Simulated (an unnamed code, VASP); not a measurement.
# Cross-check of MoS2 between VASP and the unnamed code, part 2 of 2

Aim: how closely do two programs agree when they are given the same cell, functional and k mesh? The cell is taken from a series of runs on this material, whose earlier steps may have relaxed, scaled, displaced or heated it; both programs get it as it stands.

VASP 6.6.1 and the unnamed code.

So far: The structure; the unnamed code: G0W0 gap, PBE.

## 3. VASP: G0W0 gap, PBE

Level of this step: G0W0 on PBE, no spin polarisation; plane waves and PAW (Mo_sv_GW, S_GW) (VASP).

The same cell, functional and mesh now go to VASP, with its own data sets.

Lines of VASP's logs that name or quote its potential files are left out.

The run reads the wave functions of an earlier VASP run, which isn't shown here.

INCAR

```
SYSTEM = MoS2
PREC = Accurate
ENCUT = 370
ISMEAR = 0
SIGMA = 0.01
LREAL = .FALSE.
GGA = PE
NBANDS = 432
LASPH = .TRUE.
ALGO = EVGW0
NELMGW = 1
ENCUTGW = 140
NOMEGA = 64
PRECFOCK = Fast
NBANDSGW = 40
LWAVE = .FALSE.
LCHARG = .FALSE.
```

POSCAR

```
MoS2
1.0
    3.0422400000      0.0000000000      0.0000000000
   -1.5211200000      2.6346571244      0.0000000000
    0.0000000000      0.0000000000     11.8310400000
Mo S
2 4
Direct
    0.3333333333      0.6666666667      0.2500000000
    0.6666666667      0.3333333333      0.7500000000
    0.3333333333      0.6666666667      0.6150121061
    0.6666666667      0.3333333333      0.1150121061
    0.3333333333      0.6666666667      0.8849878939
    0.6666666667      0.3333333333      0.3849878939
```

KPOINTS

```
Automatic mesh
0
Gamma
6 6 2
0 0 0
```

PAW data sets: Mo_sv_GW and S_GW (PBE family, release 64).

Started as:

```console
mpirun -np 8 vasp_std
```

Numbers of over 12 decimals in the logs are rounded to 6 here.

The program printed:

```text
[banner, memory and clock lines left out]
running    8 mpi-ranks, on    1 nodes
 distrk:  each k-point on    8 cores,    1 groups
 distr:  one band on    1 cores,    8 groups

 POSCAR found type information on POSCAR MoS
 POSCAR found :  2 types and       6 ions
|                                                                             |
|           W    W    AA    RRRRR   N    N  II  N    N   GGGG   !!!           |
|           W    W   A  A   R    R  NN   N  II  NN   N  G    G  !!!           |
|           W    W  A    A  R    R  N N  N  II  N N  N  G       !!!           |
|           W WW W  AAAAAA  RRRRR   N  N N  II  N  N N  G  GGG   !            |
|           WW  WW  A    A  R   R   N   NN  II  N   NN  G    G                |
|           W    W  A    A  R    R  N    N  II  N    N   GGGG   !!!           |
|                                                                             |
|     For optimal performance we recommend to set                             |
|       NCORE = 2 up to number-of-cores-per-socket                            |
|     NCORE specifies how many cores store one orbital (NPAR=cpu/NCORE).      |
|     This setting can greatly improve the performance of VASP for DFT.       |
|     The default, NCORE=1 might be grossly inefficient on modern             |
|     multi-core architectures or massively parallel machines. Do your [...]  |
|     Unfortunately you need to use the default for GW and RPA                |
|     calculations (for HF NCORE is supported but not extensively tested      |
|     yet).                                                                   |
|                                                                             |

|                                                                             |
|           W    W    AA    RRRRR   N    N  II  N    N   GGGG   !!!           |
|           W    W   A  A   R    R  NN   N  II  NN   N  G    G  !!!           |
|           W    W  A    A  R    R  N N  N  II  N N  N  G       !!!           |
|           W WW W  AAAAAA  RRRRR   N  N N  II  N  N N  G  GGG   !            |
|           WW  WW  A    A  R   R   N   NN  II  N   NN  G    G                |
|           W    W  A    A  R    R  N    N  II  N    N   GGGG   !!!           |
|                                                                             |
|     The default for ENCUTGWSOFT is different in this version of VASP.       |
|     please manually set ENCUTGWSOFT =140 in the INCAR file.                 |
|                                                                             |

 LDA part: xc-table for (Slater+PW92), standard interpolation
 found WAVECAR, reading the header
 POSCAR, INCAR and KPOINTS ok, starting setup
 FFT: planning ... GRIDC
 FFT: planning ... GRID_SOFT
 FFT: planning ... GRID
 reading WAVECAR
 the WAVECAR file was read successfully
 initial charge from wavefunction

 The Fermi energy was updated, please check that it is located mid-gap
 values below the HOMO (VB) or above the LUMO (CB) will cause erroneous energies
 E-fermi :   9.3757

 calculate exact exchange contribution
 the WAVEDER file was read successfully
|                                                                             |
|           W    W    AA    RRRRR   N    N  II  N    N   GGGG   !!!           |
|           W    W   A  A   R    R  NN   N  II  NN   N  G    G  !!!           |
|           W    W  A    A  R    R  N N  N  II  N N  N  G       !!!           |
|           W WW W  AAAAAA  RRRRR   N  N N  II  N  N N  G  GGG   !            |
|           WW  WW  A    A  R   R   N   NN  II  N   NN  G    G                |
|           W    W  A    A  R    R  N    N  II  N    N   GGGG   !!!           |
|                                                                             |
|     Automatic setting of frequency mesh for GW failed. Frequency mesh       |
|     properly not suitable for determining QP energies. Consider             |
|     increasing number of kpoints.                                           |
|                                                                             |

energies w=
    0.000    0.000    0.689    0.000    1.377    0.000    2.061    0.000
    2.741    0.000    3.415    0.000    4.082    0.000    4.742    0.000
    5.392    0.000    6.034    0.000    6.667    0.000    7.291    0.000
    7.906    0.000    8.513    0.000    9.113    0.000    9.705    0.000
   10.292    0.000   10.873    0.000   11.450    0.000   12.024    0.000
   12.596    0.000   13.168    0.000   13.740    0.000   14.314    0.000
   14.892    0.000   15.475    0.000   16.064    0.000   16.663    0.000
   17.271    0.000   17.892    0.000   18.528    0.000   19.181    0.000
   19.854    0.000   20.551    0.000   21.273    0.000   22.025    0.000
   22.812    0.000   23.639    0.000   24.511    0.000   25.433    0.000
   26.416    0.000   27.464    0.000   28.592    0.000   29.810    0.000
   31.134    0.000   32.580    0.000   34.172    0.000   35.935    0.000
   37.902    0.000   40.116    0.000   42.631    0.000   45.515    0.000
   48.863    0.000   52.797    0.000   57.491    0.000   63.187    0.000
   70.248    0.000   79.226    0.000   91.013    0.000  107.154    0.000
  130.570    0.000  167.534    0.000  234.411    0.000  391.641    0.000
 responsefunction array rank=     376
 LDA part: xc-table for (Slater+PW92), standard interpolation

 allocating   8 responsefunctions rank=   376
 shmem allocating  64 responsefunctions rank=   376
 response function shared by NCSHMEM nodes    1
 Doing            8  frequencies on each core in blocks of           64
NQ=   1    0.0000    0.0000    0.0000,
|.........|.........|.........|.........|.........|.........|.........|.........
 performed       2003000 updates of chi_q(r,r)
 total number of BLAS operations       1864.13 Gflops
NQ=   2    0.1667    0.0000    0.0000,
|.........|.........|.........|.........|.........|.........|.........|.........
 performed       5596000 updates of chi_q(r,r)
 total number of BLAS operations       5286.01 Gflops
NQ=   3    0.3333   -0.0000    0.0000,
|.........|.........|.........|.........|.........|.........|.........|.........
 performed       9189000 updates of chi_q(r,r)
 total number of BLAS operations       8950.09 Gflops
NQ=   4    0.5000   -0.0000    0.0000,
|.........|.........|.........|.........|.........|.........|.........|.........
 performed      11884000 updates of chi_q(r,r)
 total number of BLAS operations      11744.37 Gflops
NQ=   5    0.1667    0.1667    0.0000,
|.........|.........|.........|.........|.........|.........|.........|.........
 performed      15477000 updates of chi_q(r,r)
 total number of BLAS operations      15286.31 Gflops
NQ=   6    0.3333    0.1667    0.0000,
|.........|.........|.........|.........|.........|.........|.........|.........
 performed      19485000 updates of chi_q(r,r)
 total number of BLAS operations      19442.21 Gflops
NQ=   7    0.3333    0.3333    0.0000,
|.........|.........|.........|.........|.........|.........|.........|.........
 performed      21834000 updates of chi_q(r,r)
 total number of BLAS operations      22001.49 Gflops
NQ=   8    0.0000    0.0000    0.5000,
|.........|.........|.........|.........|.........|.........|.........|.........
 performed      23837000 updates of chi_q(r,r)
 total number of BLAS operations      23663.67 Gflops
NQ=   9    0.1667    0.0000    0.5000,
|.........|.........|.........|.........|.........|.........|.........|.........
 performed      27430000 updates of chi_q(r,r)
 total number of BLAS operations      27065.75 Gflops
NQ=  10    0.3333   -0.0000    0.5000,
|.........|.........|.........|.........|.........|.........|.........|.........
 performed      31023000 updates of chi_q(r,r)
 total number of BLAS operations      30874.92 Gflops
NQ=  11    0.5000   -0.0000    0.5000,
|.........|.........|.........|.........|.........|.........|.........|.........
 performed      33718000 updates of chi_q(r,r)
 total number of BLAS operations      33731.65 Gflops
NQ=  12    0.1667    0.1667    0.5000,
|.........|.........|.........|.........|.........|.........|.........|.........
 performed      37311000 updates of chi_q(r,r)
 total number of BLAS operations      37334.39 Gflops
NQ=  13    0.3333    0.1667    0.5000,
|.........|.........|.........|.........|.........|.........|.........|.........
 performed      41319000 updates of chi_q(r,r)
 total number of BLAS operations      41490.29 Gflops
NQ=  14    0.3333    0.3333    0.5000,
|.........|.........|.........|.........|.........|.........|.........|.........
 performed      43668000 updates of chi_q(r,r)
 total number of BLAS operations      44091.36 Gflops
 resolving degeneracies of screened two electron integrals

 calculate QP shifts <psi_nk| G(iteration)W_0 |psi_nk>: iteration 1
 entering main loop
```

Hardware: 8 MPI ranks of Intel Xeon Platinum 8259CL at 2.50GHz (Skylake/Cascade Lake), shared host.

From OUTCAR (step 3):

```text
ion  position               nearest neighbor table
   1  0.333  0.667  0.250-   4 2.37   6 2.37   4 2.37   6 2.37   4 2.37   6 2.37
   2  0.667  0.333  0.750-   3 2.37   5 2.37   3 2.37   5 2.37   3 2.37   5 2.37
   3  0.333  0.667  0.615-   2 2.37   2 2.37   2 2.37
   4  0.667  0.333  0.115-   1 2.37   1 2.37   1 2.37
   5  0.333  0.667  0.885-   2 2.37   2 2.37   2 2.37
   6  0.667  0.333  0.385-   1 2.37   1 2.37   1 2.37

  LATTYP: Found a hexagonal cell.
 ALAT       =     3.0422400000
 C/A-ratio  =     3.8889239508

 Subroutine GETGRP returns: Found 24 space group operations
 (whereof 12 operations were pure point group operations)

The static configuration has the point symmetry D_3d.
 The point group associated with its full space group is D_6h.

 Found     14 irreducible k-points:

   k-points           NKPTS =     14   k-points in BZ     NKDIM =     72   number of bands    NBANDS=    432

   dimension x,y,z NGX =    20 NGY =   20 NGZ =   80
   dimension x,y,z NGXF=    40 NGYF=   40 NGZF=  160

   ENCUT  =  370.0 eV  27.19 Ry    5.21 a.u.   4.77  4.77 18.56*2*pi/ulx,y,z

   NELECT =      52.0000    total number of electrons

  energy-cutoff  :      370.00
  volume of cell :       94.83
      direct lattice vectors                 reciprocal lattice vectors
     3.042240000  0.000000000  0.000000000     0.328705165  0.189778015  0.000000000
    -1.521120000  2.634657124  0.000000000     0.000000000  0.379556031  0.000000000
     0.000000000  0.000000000 11.831040000     0.000000000  0.000000000  0.084523423

 k-points in reciprocal lattice and weights: Automatic mesh
   0.00000000  0.00000000  0.00000000       0.014
   0.16666667  0.00000000  0.00000000       0.083
   0.33333333 -0.00000000  0.00000000       0.083
   0.50000000 -0.00000000  0.00000000       0.042
   0.16666667  0.16666667  0.00000000       0.083
   0.33333333  0.16666667  0.00000000       0.167
   0.33333333  0.33333333  0.00000000       0.028
   0.00000000  0.00000000  0.50000000       0.014
   0.16666667  0.00000000  0.50000000       0.083
[...]
0.33333333  0.16666667  0.50000000       0.167
   0.33333333  0.33333333  0.50000000       0.028

 E-fermi :   9.3757

 QP shifts <psi_nk| G(iteration)W_0 |psi_nk>: iteration 1
 for sc-GW calculations column KS-energies equals QP-energies in previous step
 and V_xc(KS)=  KS-energies - (<T + V_ion + V_H > + <T+V_H+V_ion>^1  + <V_x>^1)
 k-point   1 :       0.0000    0.0000    0.0000
  band No.  KS-energies  QP-energies   sigma(KS)   V_xc(KS)     V^pw_x(r,r')   Z            occupation Imag(sigma)
    ...
     23       7.2606       7.1210     -16.5868     -16.4020     -17.8277       0.7553       2.0000       0.1612
     24       7.3365       7.2116     -15.5726     -15.4066     -16.8017       0.7521       2.0000       0.1836
     25       8.0478       7.6111     -14.6696     -14.0970     -16.3492       0.7626       2.0000       0.1693
     26       9.0517       8.9679     -16.4240     -16.3130     -16.9275       0.7547       2.0000       0.1005
     27      11.4905      11.8907     -15.2410     -15.7727     -10.9942       0.7529       0.0000      -0.2083
     28      11.4905      11.8907     -15.2410     -15.7727     -10.9942       0.7529       0.0000      -0.2083
     29      11.5098      11.8295     -15.0292     -15.4567     -10.9478       0.7479       0.0000      -0.2226
     30      11.5098      11.8295     -15.0292     -15.4567     -10.9478       0.7479       0.0000      -0.2226
    ...

 k-point   2 :       0.1667    0.0000    0.0000
  band No.  KS-energies  QP-energies   sigma(KS)   V_xc(KS)     V^pw_x(r,r')   Z            occupation Imag(sigma)
    ...
     23       7.0369       6.6727     -14.9193     -14.4380     -16.6772       0.7566       2.0000       0.1904
     24       7.4601       7.3559     -15.8448     -15.7060     -17.0255       0.7513       2.0000       0.1723
     25       7.9847       7.5632     -14.6024     -14.0479     -16.2850       0.7602       2.0000       0.1685
     26       8.1749       8.0474     -15.9254     -15.7563     -16.8503       0.7536       2.0000       0.1367
     27      10.6284      10.9434     -14.9660     -15.3831     -11.0396       0.7551       0.0000      -0.1833
     28      11.0294      11.3655     -15.1740     -15.6220     -11.2254       0.7502       0.0000      -0.1973
     29      11.2157      11.5753     -15.4687     -15.9492     -11.3231       0.7483       0.0000      -0.2169
     30      11.2375      11.6938     -15.5271     -16.1289     -11.1074       0.7583       0.0000      -0.2054
    ...

 k-point   3 :       0.3333   -0.0000    0.0000
  band No.  KS-energies  QP-energies   sigma(KS)   V_xc(KS)     V^pw_x(r,r')   Z            occupation Imag(sigma)
    ...
     23       6.9786       6.7911     -15.1875     -14.9390     -16.6063       0.7545       2.0000       0.1973
     24       7.2867       6.9659     -15.2551     -14.8295     -17.0337       0.7538       2.0000       0.1932
     25       7.4160       7.2504     -15.6343     -15.4147     -16.9492       0.7543       2.0000       0.1748
     26       7.5253       7.2454     -15.5729     -15.2021     -17.1821       0.7550       2.0000       0.1786
     27      10.4272      10.8281     -15.6069     -16.1375     -11.5137       0.7555       0.0000      -0.1863
     28      10.8031      11.2816     -16.5940     -17.2344     -12.3712       0.7471       0.0000      -0.2041
     29      11.0778      11.5495     -16.6695     -17.3039     -12.3497       0.7435       0.0000      -0.2195
     30      11.3802      11.8105     -16.0641     -16.6404     -11.6055       0.7466       0.0000      -0.2400
    ...

 k-point   4 :       0.5000   -0.0000    0.0000
  band No.  KS-energies  QP-energies   sigma(KS)   V_xc(KS)     V^pw_x(r,r')   Z            occupation Imag(sigma)
    ...
     23       7.5477       7.1566     -14.5952     -14.0786     -16.3305       0.7571       2.0000       0.1815
     24       7.5666       7.2242     -14.4293     -13.9816     -15.8270       0.7650       2.0000       0.1657
     25       7.6674       7.4508     -15.2733     -14.9878     -16.5236       0.7590       2.0000       0.1611
     26       7.9461       7.5864     -14.9183     -14.4448     -16.4689       0.7597       2.0000       0.1628
     27      11.1882      11.7850     -18.0252     -18.8349     -13.3773       0.7371       0.0000      -0.2410
     28      11.2536      11.8453     -17.9964     -18.8006     -13.3024       0.7358       0.0000      -0.2471
     29      11.2821      11.7621     -16.3290     -16.9728     -11.6956       0.7457       0.0000      -0.2450
     30      11.8467      12.3597     -17.0922     -17.7859     -12.2147       0.7396       0.0000      -0.2888
    ...

[... 4 further parts left out ...]
```

## 4. Comparison

Known differences besides the potentials themselves: fixed occupations in the unnamed code, narrow Gaussian smearing in VASP; the cutoff is 420 eV in the unnamed code and 370 eV in VASP; the unnamed code integrates over frequency by contour deformation, VASP on a grid of NOMEGA points; the unnamed code's G0W0 levels solve the quasiparticle equation, VASP's are linearised. Total energies have different zeros and are not compared.

The two programs side by side:

| quantity | unnamed code | VASP | difference |
| --- | --- | --- | --- |
| G0W0 gap on the mesh (eV) | 0.99 | 1.04 | -0.05 |
| Kohn-Sham gap under it (eV) | 0.65 | 0.65 | 0.00 |

VASP's log warns that its frequency grid doesn't suit quasiparticle energies on this mesh.

## 5. What came out

```
difference in G0W0 gap on the mesh (G0W0 gap, PBE) : -0.054 eV
```

In words: The difference in G0W0 gap on the mesh is -0.054 eV (G0W0 gap, PBE). How closely two codes agree says nothing of how well the functional describes the real material.

## Correction: the frequency grid was too coarse

One thing was left open. The log of VASP's run of step 3 says:

```text
 -----------------------------------------------------------------------------
|                                                                             |
|           W    W    AA    RRRRR   N    N  II  N    N   GGGG   !!!           |
|           W    W   A  A   R    R  NN   N  II  NN   N  G    G  !!!           |
|           W    W  A    A  R    R  N N  N  II  N N  N  G       !!!           |
|           W WW W  AAAAAA  RRRRR   N  N N  II  N  N N  G  GGG   !            |
|           WW  WW  A    A  R   R   N   NN  II  N   NN  G    G                |
|           W    W  A    A  R    R  N    N  II  N    N   GGGG   !!!           |
|                                                                             |
|     Automatic setting of frequency mesh for GW failed. Frequency mesh       |
|     properly not suitable for determining QP energies. Consider             |
|     increasing number of kpoints.                                           |
|                                                                             |
 -----------------------------------------------------------------------------
```

The input set NOMEGA = 64 and nothing else about the grid, which reaches 392 eV with a spacing of 0.59 eV near 10 eV. Its first step, 0.69 eV, is too large beside a starting gap of 0.65 eV. The warning suggests more k points, but the grid itself can be refined on the same mesh. A coarse grid also brings a wide broadening, because the default CSHIFT goes as OMEGAMAX/NOMEGA, and that shifts the quasiparticle levels.

The rerun takes more frequencies, sets the end of the grid's dense part (OMEGAMAX), and fixes CSHIFT so that grid and broadening can be tested one at a time. After a fresh ground state and empty bands, the GW step runs with these changes:

```diff
-NOMEGA = 64
+NOMEGA = 384
+MAXMEM = 1400
+OMEGAMAX = 30
+CSHIFT = 0.2
```

MAXMEM only caps each rank's memory. Started by `mpirun -np 27 vasp_std`, it gives these band edges in OUTCAR:

```text
 k-point   1 :       0.0000    0.0000    0.0000
  band No.  KS-energies  QP-energies   sigma(KS)   V_xc(KS)     V^pw_x(r,r')   Z            occupation Imag(sigma)
    ...
     26       9.0517       8.9820     -16.4059     -16.3130     -16.9275       0.7502       2.0000       0.0165
    ...
 k-point   5 :       0.1667    0.1667    0.0000
  band No.  KS-energies  QP-energies   sigma(KS)   V_xc(KS)     V^pw_x(r,r')   Z            occupation Imag(sigma)
    ...
     27       9.6996       9.9635     -14.7735     -15.1207     -11.0973       0.7603       0.0000      -0.0321
```

The series that tests it:

| run | NOMEGA | OMEGAMAX (eV) | CSHIFT (eV) | spacing near 10 eV (eV) | grid warning | gap (eV) |
| --- | --- | --- | --- | --- | --- | --- |
| first run | 64 | default | default | 0.59 | yes | 1.042 |
| the same again | 64 | default | default | 0.59 | yes | 1.042 |
| test | 192 | 30 | 0.4 | 0.25 | no | 0.992 |
| test | 192 | 30 | 0.2 | 0.25 | no | 0.983 |
| rerun | 384 | 30 | 0.2 | 0.15 | no | 0.982 |

Doubling the grid from 192 to 384 points moves the gap by 2 meV, and the warning is gone. Halving the broadening from 0.4 to 0.2 eV moves it by 9 meV. The rerun is thus converged in the frequency integration to about 0.02 eV. Differences are taken before rounding. The first run was on 8 MPI ranks of Intel Xeon Platinum 8259CL at 2.50GHz (Skylake/Cascade Lake), shared host. The new runs used another build of VASP 6.6.1, on 27 MPI ranks of AMD EPYC (Zen 5) in a virtual machine, shared host.

The quasiparticle gap on this mesh is 0.98 eV, not 1.04 eV: the first grid put it 0.06 eV (6 %) too high. The GW correction to the starting gap is +0.33 eV in place of +0.39 eV. The smallest direct gap goes from 2.23 to 2.16 eV. Anything else that rests on VASP's first quasiparticle levels still carries the first grid's error. The reruns keep the bands, response cutoff and k mesh of the first, so they say nothing about convergence in those.

Beside the unnamed code, whose run is unchanged:

| quantity (eV) | unnamed code | VASP, first | VASP, rerun | difference, first | difference, rerun |
| --- | --- | --- | --- | --- | --- |
| G0W0 gap | 0.99 | 1.04 | 0.98 | -0.05 | +0.01 |

The two programs' G0W0 gaps were 0.05 eV apart, and now are 0.01 eV apart. Most of the first difference came from VASP's frequency grid.

[Lines on the potential files, build, host, timing and source positions are cut from VASP's logs without a mark.]

[Logs are printed without paths, hosts, clocks, repeated set-up lines and the standing remarks that a program may print on its own settings, such as how far it seeks lower states.]

[Hosts, paths, dates, database ids (printed as entryN), source tags and the programs' standing remarks are cut or masked in the printed files.]

[VASP runs that did not converge can be left out without a line of their own.]
